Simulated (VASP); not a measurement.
# P (Pm-3n) in VASP: relaxation of cell and atoms with PBEsol

Aim: the relaxation of cell and atoms of P with PBEsol.

All numbers are computed with VASP 6.6.1; they aren't measurements. Logs are shortened: lines on timing, memory, paths and dates and some standing lists are left out, and cuts for length are marked.

### 1 The cell of the first run

Symmetry: Pm-3n, No. 223, cubic system. The conventional cell has a = 6.065 Å, b = 6.065 Å, c = 6.065 Å, α = 90.00°, β = 90.00°, γ = 90.00°. Within 4.5 Å of P (site symmetry m-3) lie 12 P at 3.39 Å. Within 4.0 Å of P (site symmetry -4m2) lie 14 P at 3.03 to 3.71 Å.

### 2 Relaxation of cell and atoms, PBEsol

The input, INCAR:

```
SYSTEM = P
ALGO     = Normal         ! electronic algorithm
EDIFF    = 1E-6           ! SCF threshold, eV
EDIFFG   = -0.04          ! ionic threshold
ENCUT    = 600            ! plane-wave cutoff, eV
GGA      = PS             ! functional
IBRION   = 2              ! ionic algorithm
ISIF     = 3              ! what is computed and relaxed
ISMEAR   = 0              ! smearing method
LASPH    = .TRUE.         ! aspherical terms in the spheres
LCHARG   = .FALSE.        ! write CHGCAR
LREAL    = .FALSE.        ! projectors in reciprocal space
LWAVE    = .FALSE.        ! write WAVECAR
NELM     = 80             ! most SCF steps
NSW      = 90             ! ionic steps
PREC     = Accurate       ! precision mode
SIGMA    = 0.1            ! smearing width, eV
```

The input, KPOINTS:

```
k-points
0
G
  4 4 4
  0 0 0
```

The input, POSCAR:

```
P
1.0
    6.0649442370      0.0000000000      0.0000000000
    0.0000000000      6.0649442370      0.0000000000
    0.0000000000      0.0000000000      6.0649442370
P
8
Direct
    0.5000000000      0.5000000000      0.5000000000
    0.0000000000      0.0000000000      0.0000000000
    0.2500000000      0.0000000000      0.5000000000
    0.5000000000      0.2500000000      0.0000000000
    0.5000000000      0.7500000000      0.0000000000
    0.7500000000      0.0000000000      0.5000000000
    0.0000000000      0.5000000000      0.7500000000
    0.0000000000      0.5000000000      0.2500000000
```

Potentials or basis: VASP PAW PBE potentials, release 64 (P).

Launch:

```
cat potpaw_PBE.64/P/POTCAR > POTCAR
mpirun -np 1 vasp_std > vasp.out
```

OUTCAR:

```text
SYSTEM = P
   EDIFF = 1E-6
   EDIFFG = -0.04
   ENCUT = 600
   GGA = PS
   IBRION = 2
   ISIF = 3
   ISMEAR = 0
   LASPH = .TRUE.
   LREAL = .FALSE.
   NELM = 80
   NSW = 90
   PREC = Accurate

 ion  position               nearest neighbor table
   1  0.500  0.500  0.500-
   2  0.000  0.000  0.000-
   3  0.250  0.000  0.500-
   4  0.500  0.250  0.000-
   5  0.500  0.750  0.000-
   6  0.750  0.000  0.500-
   7  0.000  0.500  0.750-
   8  0.000  0.500  0.250-

  LATTYP: Found a simple cubic cell.
 ALAT       =     6.0649442370

  Lattice vectors:

 A1 = (   6.0649442370,   0.0000000000,   0.0000000000)
 A2 = (   0.0000000000,   6.0649442370,   0.0000000000)
 A3 = (   0.0000000000,   0.0000000000,   6.0649442370)

Analysis of symmetry for initial positions (statically):
=====================================================================
 Subroutine PRICEL returns:
 Original cell was already a primitive cell.

 Routine SETGRP: Setting up the symmetry group for a
 simple cubic supercell.

 Subroutine GETGRP returns: Found 48 space group operations
 (whereof 24 operations were pure point group operations)
 out of a pool of 48 trial point group operations.

The static configuration has the point symmetry T_h .
 The point group associated with its full space group is O_h .

Analysis of symmetry for dynamics (positions and initial velocities):
=====================================================================
 Subroutine PRICEL returns:
 Original cell was already a primitive cell.

 Routine SETGRP: Setting up the symmetry group for a
 simple cubic supercell.

 Subroutine GETGRP returns: Found 48 space group operations
 (whereof 24 operations were pure point group operations)
 out of a pool of 48 trial point group operations.

The dynamic configuration has the point symmetry T_h .
 The point group associated with its full space group is O_h .

 Subroutine INISYM returns: Found 48 space group operations
 (whereof 24 operations are pure point group operations),
 and found     1 'primitive' translations

----------------------------------------------------------------------------------------

                                     Primitive cell

  volume of cell :     223.0902

  direct lattice vectors                    reciprocal lattice vectors
     6.064944237  0.000000000  0.000000000     0.164881978  0.000000000  0.000000000
     0.000000000  6.064944237  0.000000000     0.000000000  0.164881978  0.000000000
     0.000000000  0.000000000  6.064944237     0.000000000  0.000000000  0.164881978

  length of vectors
     6.064944237  6.064944237  6.064944237     0.164881978  0.164881978  0.164881978

  position of ions in fractional coordinates (direct lattice)
     0.500000000  0.500000000  0.500000000
     0.000000000  0.000000000  0.000000000
     0.250000000  0.000000000  0.500000000
     0.500000000  0.250000000  0.000000000
     0.500000000  0.750000000  0.000000000
     0.750000000  0.000000000  0.500000000
     0.000000000  0.500000000  0.750000000
     0.000000000  0.500000000  0.250000000

  ion indices of the primitive-cell ions
   primitive index   ion index
                 1           1
                 2           2
                 3           3
                 4           4
                 5           5
                 6           6
                 7           7
                 8           8

----------------------------------------------------------------------------------------

 KPOINTS: k-points

Automatic generation of k-mesh.
 Grid dimensions read from file:
 generate k-points for:    4    4    4

 Generating k-lattice:

  Cartesian coordinates                     Fractional coordinates (reciprocal lattice)
     0.041220494  0.000000000  0.000000000     0.250000000  0.000000000  0.000000000
     0.000000000  0.041220494  0.000000000     0.000000000  0.250000000  0.000000000
     0.000000000  0.000000000  0.041220494     0.000000000  0.000000000  0.250000000

  Length of vectors
     0.041220494  0.041220494  0.041220494

  Shift w.r.t. Gamma in fractional coordinates (k-lattice)
     0.000000000  0.000000000  0.000000000

 Subroutine IBZKPT returns following result:
 ===========================================

 Found     10 irreducible k-points:

 Following reciprocal coordinates:
            Coordinates               Weight
  0.000000  0.000000  0.000000      1.000000
  0.250000  0.000000  0.000000      6.000000
  0.500000  0.000000  0.000000      3.000000
  0.250000  0.250000  0.000000     12.000000
  0.500000  0.250000  0.000000     12.000000
  0.500000  0.500000  0.000000      3.000000
  0.250000  0.250000  0.250000      8.000000
  0.500000  0.250000  0.250000     12.000000
  0.500000  0.500000  0.250000      6.000000
  0.500000  0.500000  0.500000      1.000000
   k-points           NKPTS =     10   k-points in BZ     NKDIM =     10   number of bands    NBANDS=     25
   number of dos      NEDOS =    301   number of ions     NIONS =      8
   total plane-waves  NPLWV = 110592
   dimension x,y,z NGX =    48 NGY =   48 NGZ =   48
   dimension x,y,z NGXF=    96 NGYF=   96 NGZF=   96
   ions per type =               8
   NGX,Y,Z   is equivalent  to a cutoff of  13.16, 13.16, 13.16 a.u.
   NGXF,Y,Z  is equivalent  to a cutoff of  26.31, 26.31, 26.31 a.u.
 SYSTEM =  P
   PREC   = accura    normal or accurate (medium, high low for compatibility)
   ISTART =      0    job   : 0-new  1-cont  2-samecut
   ICHARG =      2    charge: 1-file 2-atom 10-const
   ISPIN  =      1    spin polarized calculation?
   LNONCOLLINEAR =      F non collinear calculations
   LSORBIT =      F    spin-orbit coupling
   LASPH  =      T    aspherical Exc in radial PAW
   ENCUT  =  600.0 eV  44.10 Ry    6.64 a.u.  12.11 12.11 12.11*2*pi/ulx,y,z
   NELM   =     80;   NELMIN=  2; NELMDL= -5     # of ELM steps
   EDIFF  = 0.1E-05   stopping-criterion for ELM
   LREAL  =      F    real-space projection
   EDIFFG = -.4E-01   stopping-criterion for IOM
   NSW    =     90    number of steps for IOM
   IBRION =      2    ionic relax: 0-MD 1-quasi-New 2-CG
   NFREE  =      1    steps in history (QN), initial steepest desc. (CG)
   ISIF   =      3    stress and relaxation
   ISYM   =      2    0-nonsym 1-usesym 2-fastsym
   POTIM  = 0.5000    time-step for ionic-motion
   TEBEG  =    0.0;   TEEND  =   0.0 temperature during run
   PSTRESS=    0.0 pullay stress
   NELECT =      40.0000    total number of electrons
   NUPDOWN=      -1.0000    fix difference up-down
   EMIN   =  10.00;   EMAX   =-10.00  energy-range for DOS
   EFERMI =   0.00;   METHOD = LEGACY
   ISMEAR =     0;   SIGMA  =   0.10  broadening in eV -4-tet -1-fermi 0-gaus
   EFERMI_NEDOS =   21; number of points for ismear=-14 and -15
   IALGO  =     38    algorithm
   IMIX   =      4    mixing-type and parameters
     AMIX     =   0.40;   BMIX     =  1.00
     AMIX_MAG =   1.60;   BMIX_MAG =  1.00
  volume/ion in A,a.u.               =      27.89       188.19
  Fermi-wavevector in a.u.,A,eV,Ry     =   0.923141  1.744483 11.594738  0.852189
  Thomas-Fermi vector in A             =   2.048745
   LORBIT       =      0    0 simple, 1 ext, 2 COOP (PROOUT), +10 PAW based schemes
   GGA     = PS    functional components
   LHFCALC =     F    Hartree Fock is set to
   AEXX    =    0.0000 exact exchange contribution
   IVDW    =     0    specifies the selected vdW correction
   LEPSILON=     F    determine dielectric tensor
   LRPA    =     F    only Hartree local field effects (RPA)
 conjugate gradient relaxation of ions
 non-spin polarized calculation
 Gauss-broadening in eV      SIGMA  =   0.10
  energy-cutoff  :      600.00
  volume of cell :      223.09
 maximum number of plane-waves:      7472
   NGX = 25   NGY = 25   NGZ = 25

--------------------------------------- Ionic step        1  -------------------------------------------

 number of electron      39.9999985 magnetization

 Free energy of the ion-electron system (eV)
  ---------------------------------------------------
  ext. energy  EPLUGINS =         0.00000000
  ---------------------------------------------------
  free energy    TOTEN  =       -29.24512310 eV

  energy without entropy =      -29.19173760  energy(sigma->0) =      -29.21843035

 E-fermi :   2.5106     XC(G=0):  -8.8847

 val. band max:        2.4908089424   @ k =   0.5000   0.5000   0.0000
 cond. band min:       2.5235398295   @ k =   0.5000   0.2500   0.2500
 fundamental gap:      0.0327308872
 Fermi energy:         2.5106148967

 k-point     1 :       0.0000    0.0000    0.0000
  band No.  band energies     occupation
      1      -8.8949      2.00000
      2      -7.0546      2.00000
      3      -7.0546      2.00000
      4      -6.7965      2.00000
      5      -5.8052      2.00000
      6      -5.8052      2.00000
[... 17 lines left out ...]
     24       3.4016      0.00000
     25       3.4016      0.00000
[... 685 lines left out ...]
 POSITION                                       TOTAL-FORCE (eV/Angst)
 -----------------------------------------------------------------------------------
      2.39293      2.39293      2.39293        -0.000000     -0.000000     -0.000000
      4.78586      4.78586      4.78586        -0.000000     -0.000000     -0.000000
      1.19647      4.78586      2.39293        -0.000000      0.000000      0.000000
      2.39293      1.19647      0.00000         0.000000     -0.000000      0.000000
      2.39293      3.58940      4.78586         0.000000     -0.000000     -0.000000
      3.58940      0.00000      2.39293         0.000000     -0.000000     -0.000000
      0.00000      2.39293      3.58940         0.000000      0.000000     -0.000000
      4.78586      2.39293      1.19647        -0.000000     -0.000000      0.000000
 -----------------------------------------------------------------------------------
    total drift:                               -0.000000     -0.000000      0.000000

  FREE ENERGIE OF THE ION-ELECTRON SYSTEM (eV)
  ---------------------------------------------------
  free  energy   TOTEN  =       -40.1215644497 eV

  energy  without entropy=      -40.0900558512  energy(sigma->0) =      -40.10581015

--------------------------------------- Ionic step        5  -------------------------------------------

 number of electron      39.9999997 magnetization

 Free energy of the ion-electron system (eV)
  ---------------------------------------------------
  ext. energy  EPLUGINS =         0.00000000
  ---------------------------------------------------
  free energy    TOTEN  =       -40.13075438 eV

  energy without entropy =      -40.09650018  energy(sigma->0) =      -40.11362728

 E-fermi :  10.2905     XC(G=0): -11.7255

 val. band max:       10.2064340462   @ k =   0.5000   0.2500   0.0000
 cond. band min:      10.3223155897   @ k =   0.5000   0.2500   0.2500
 fundamental gap:      0.1158815435
 Fermi energy:        10.2905093064

 k-point     1 :       0.0000    0.0000    0.0000
  band No.  band energies     occupation
      1      -6.4977      2.00000
      2      -1.4934      2.00000
      3      -1.4934      2.00000
      4      -1.2915      2.00000
      5       0.4504      2.00000
      6       0.4504      2.00000
[... 17 lines left out ...]
     24      11.5877      0.00000
     25      11.5877      0.00000
[... 263 lines left out ...]
 VOLUME and BASIS-vectors are now :
 -----------------------------------------------------------------------------
  energy-cutoff  :      600.00
  volume of cell :      111.52
      direct lattice vectors                 reciprocal lattice vectors
     4.813343745  0.000000000  0.000000000     0.207755783 -0.000000000  0.000000000
     0.000000000  4.813343745  0.000000000    -0.000000000  0.207755783  0.000000000
    -0.000000000 -0.000000000  4.813343745    -0.000000000  0.000000000  0.207755783

 POSITION                                       TOTAL-FORCE (eV/Angst)
 -----------------------------------------------------------------------------------
      2.40667      2.40667      2.40667        -0.000000     -0.000000     -0.000000
      0.00000      0.00000      0.00000        -0.000000     -0.000000     -0.000000
      1.20334     -0.00000      2.40667        -0.000000     -0.000000     -0.000000
      2.40667      1.20334      0.00000         0.000000     -0.000000     -0.000000
      2.40667      3.61001      0.00000        -0.000000      0.000000      0.000000
      3.61001      0.00000      2.40667         0.000000      0.000000      0.000000
      0.00000      2.40667      3.61001        -0.000000      0.000000      0.000000
      0.00000      2.40667      1.20334         0.000000     -0.000000     -0.000000
 -----------------------------------------------------------------------------------
    total drift:                               -0.000000     -0.000000      0.000000

  FREE ENERGIE OF THE ION-ELECTRON SYSTEM (eV)
  ---------------------------------------------------
  free  energy   TOTEN  =       -40.1307543831 eV

  energy  without entropy=      -40.0965001806  energy(sigma->0) =      -40.11362728

 reached required accuracy - stopping structural energy minimisation
```

It took 2.3 min on 1 thread of AMD EPYC 9R45 (Zen 5), shared host; peak memory 0.31 GiB.

Results:

* Free energy: -40.1308 eV
* Relaxed volume: 13.94 Å³/atom
* Relaxed cell: a = 4.813 Å, b = 4.813 Å, c = 4.813 Å, α = 90.00°, β = 90.00°, γ = 90.00°
* Space group after relaxing (to 0.1 Å): Pm-3n (No. 223)
* Energy gained by relaxing: 1360.7 meV/atom
* Ionic steps: 5
* Pressure after relaxing: -0.1 GPa

The path:
```csv
step,energy change (eV),largest force (eV/Å),pressure (GPa),volume (Å³)
1,0.0000,0.0000,-17.87,223.09
2,-9.6328,0.0000,-13.39,136.99
3,-10.8130,0.0000,-4.23,116.58
4,-10.8764,0.0000,1.72,109.62
5,-10.8856,0.0000,-0.14,111.52
```

Final structure:
```yaml
crystal:
  lattice:
    - [4.81334, 0.00000, 0.00000]
    - [0.00000, 4.81334, 0.00000]
    - [0.00000, 0.00000, 4.81334]
  atoms:
    - { symbol: P, position: [0.50000, 0.50000, 0.50000] }
    - { symbol: P, position: [0.00000, 0.00000, 0.00000] }
    - { symbol: P, position: [0.25000, 0.00000, 0.50000] }
    - { symbol: P, position: [0.50000, 0.25000, 0.00000] }
    - { symbol: P, position: [0.50000, 0.75000, 0.00000] }
    - { symbol: P, position: [0.75000, 0.00000, 0.50000] }
    - { symbol: P, position: [0.00000, 0.50000, 0.75000] }
    - { symbol: P, position: [0.00000, 0.50000, 0.25000] }
```

Levels at points of the mesh, in eV from the Fermi level:
```csv
k point,band 16,band 17,band 18,band 19,band 20,band 21,band 22,band 23,band 24,band 25
"(0.00, 0.00, 0.00)",-4.45,-2.80,-2.80,-2.80,-2.22,1.08,1.08,1.08,1.30,1.30
"(0.50, 0.00, 0.00)",-3.09,-2.27,-2.27,-1.45,-1.45,0.82,0.82,1.84,1.84,2.06
"(0.50, 0.50, 0.00)",-1.80,-1.68,-1.68,-1.24,-0.84,1.08,1.91,1.94,1.94,2.46
"(0.50, 0.50, 0.50)",-0.77,-0.38,-0.38,-0.38,-0.38,-0.38,-0.38,-0.23,-0.23,-0.23
```

Caveat: the volume moved by over 15 % at a fixed basis, so the end points are rough; the highest band isn't always empty, so the run may have too few bands; the PAW data sets were made with another functional, which shifts forces and pressure a little.

Checking the settings:

There is a warning in the output of the VASP run above:

```
Your highest band is occupied at some k-points! Unless you are
performing a calculation for an insulator or semiconductor, without
unoccupied bands, you have included TOO FEW BANDS!! Please increase
the parameter NBANDS in file INCAR to ensure that the highest band
is unoccupied at all k-points. It is always recommended to include
a few unoccupied bands to accelerate the convergence of
molecular-dynamics runs (even for insulators or semiconductors),
since the presence of unoccupied bands improves wavefunction
prediction and helps to suppress 'band-crossings'.
```

With 25 bands the highest one wasn't always empty. A run without an empty band can't tell whether further states should be occupied, and if they should, its results are off.

The run was repeated with this line in the INCAR, and nothing else changed:

```
NBANDS = 35
```

The warning no longer appears.

|  | first run | second run |
| --- | --- | --- |
| energy per atom, σ → 0 (eV) | -5.0142 | -5.0151 |
| relaxed volume per atom (Å³) | 13.94 | 13.93 |
| relaxed length of the first cell vector (Å) | 4.813 | 4.812 |

Here the values hardly move, which could only be known by checking.

Both runs used VASP 6.6.1, the later one in a build with local bug fixes. The second took 260 s on one core of an Intel Xeon Platinum 8375C, on a shared host.
